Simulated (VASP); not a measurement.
The system is GePt.

```
CELL_PARAMETERS angstrom
7.92344 -0.00823 -0.03953
-1.98442 3.33505 0.03027
-0.02768 0.03297 5.55436
ATOMIC_POSITIONS crystal
Ge 0.16072 0.64190 0.23854
Ge 0.66037 0.65081 0.23566
Ge 0.34454 0.37711 0.74832
Ge 0.82766 0.33331 0.78596
Pt 0.01419 0.00352 0.99668
Pt 0.51109 0.00959 0.00306
Pt 0.99037 0.01272 0.53625
Pt 0.49309 0.00620 0.49370
```

The cell was built by a generator and needn't be a form met in nature.

| Property | Result |
| --- | --- |
| Program | VASP 6.6.1 |
| Task | relaxation of cell and atoms |
| Functional | PBE |
| Potentials or basis | VASP PAW PBE potentials, release 64 (Ge_d, Pt) |
| Cutoff | 520 eV |
| k mesh | 7 × 7 × 4 |
| Occupations | gaussian, width 0.15 eV |
| Spin | no spin polarisation |

At the start: pressure -2.6 GPa; volume 18.33 Å³/atom.

**Question.** Where does the relaxation end?

**Answer.** Over 32 steps the energy falls by 83.4 meV/atom and the volume is 17.58 Å³/atom (-4.1 %); space group Pnma (No. 62, to 0.05 Å).

Step by step:
```
step  energy change (eV)  largest force (eV/Å)  pressure (GPa)  volume (Å³)
   1              0.0000                2.2011           -2.61       146.67
   2             -0.5042                0.7770            1.50       140.40
   3             -0.5131                0.7635            2.18       139.58
   4             -0.5989                0.4945           -1.75       143.12
   5             -0.5996                0.4965           -1.65       142.80
   6             -0.6275                0.2514            0.91       140.44
   7             -0.6290                0.2461            0.43       140.88
   8             -0.6438                0.2059           -0.03       141.23
   9             -0.6463                0.2315           -0.16       141.40
  10             -0.6465                0.2475           -0.30       141.45
  11             -0.6528                0.1253           -0.10       140.87
  12             -0.6531                0.1719            0.30       140.72
  13             -0.6574                0.1479            0.14       141.08
  14             -0.6583                0.1312           -0.26       141.29
  15             -0.6616                0.0918           -0.03       140.77
  16             -0.6616                0.1072            0.45       140.72
  17             -0.6616                0.0974            0.16       140.75
  18             -0.6616                0.1024            0.12       140.74
  19             -0.6636                0.0406            0.20       140.83
  20             -0.6638                0.0417            0.13       140.84
  21             -0.6640                0.0580            0.11       140.87
  22             -0.6645                0.0399           -0.35       141.27
  23             -0.6646                0.0547            0.00       141.20
  24             -0.6646                0.0393           -0.58       141.25
  25             -0.6646                0.0518           -0.29       141.22
  26             -0.6650                0.0356           -0.31       141.20
  27             -0.6654                0.0293           -0.28       141.17
  28             -0.6660                0.0324           -0.28       141.11
  29             -0.6665                0.0342           -0.16       140.80
  30             -0.6656                0.0357            0.78       140.19
  31             -0.6666                0.0403            0.14       140.63
  32             -0.6669                0.0270            0.24       140.64
```

Final structure:
```
Ge Pt
1.0
     7.75761    0.02775    0.00054
    -1.92720    3.33511    0.00031
     0.00065    0.00224    5.42458
Ge Pt
4 4
Direct
  0.16847 0.67299 0.26535
  0.66848 0.67298 0.24411
  0.33189 0.33563 0.74392
  0.83194 0.33585 0.76559
  0.00956 0.01177 0.00605
  0.49388 0.99642 0.00351
  0.99119 0.99751 0.50612
  0.50662 0.01200 0.50352
```

Cost: the PBE cell relaxation behind this (8 atoms in its input) took 23 min of wall time on 4 MPI ranks of Intel Xeon 6975P-C (Granite Rapids). Command: `mpirun -np 4 vasp_std > vasp.out`. The host was shared, so the time is rough.

A closer look at the VASP input:

There is a warning in the output of the VASP run above:

```
You have a (more or less) 'small supercell' and for smaller cells
it is recommended to use the reciprocal-space projection scheme!
The real-space optimization is not efficient for small cells and it
is also less accurate ...
Therefore, set LREAL=.FALSE. in the INCAR file.
```

LREAL = Auto evaluates the projectors on a real-space grid. That approximation is meant to save time in large cells, and LREAL = .FALSE. avoids its error.

The run was repeated with this line in the INCAR, and nothing else changed:

```
LREAL = .FALSE.
```

The warning no longer appears.

|  | first run | second run |
| --- | --- | --- |
| relaxed volume per atom (Å³) | 17.58 | 17.59 |
| relaxed length of the third cell vector (Å) | 5.425 | 5.426 |

Here the values hardly move, which could only be known by checking.

Both runs used VASP 6.6.1, the later one in a build with local bug fixes. The second took 136 min on one core of an Intel Xeon 6975P-C, on a shared host.
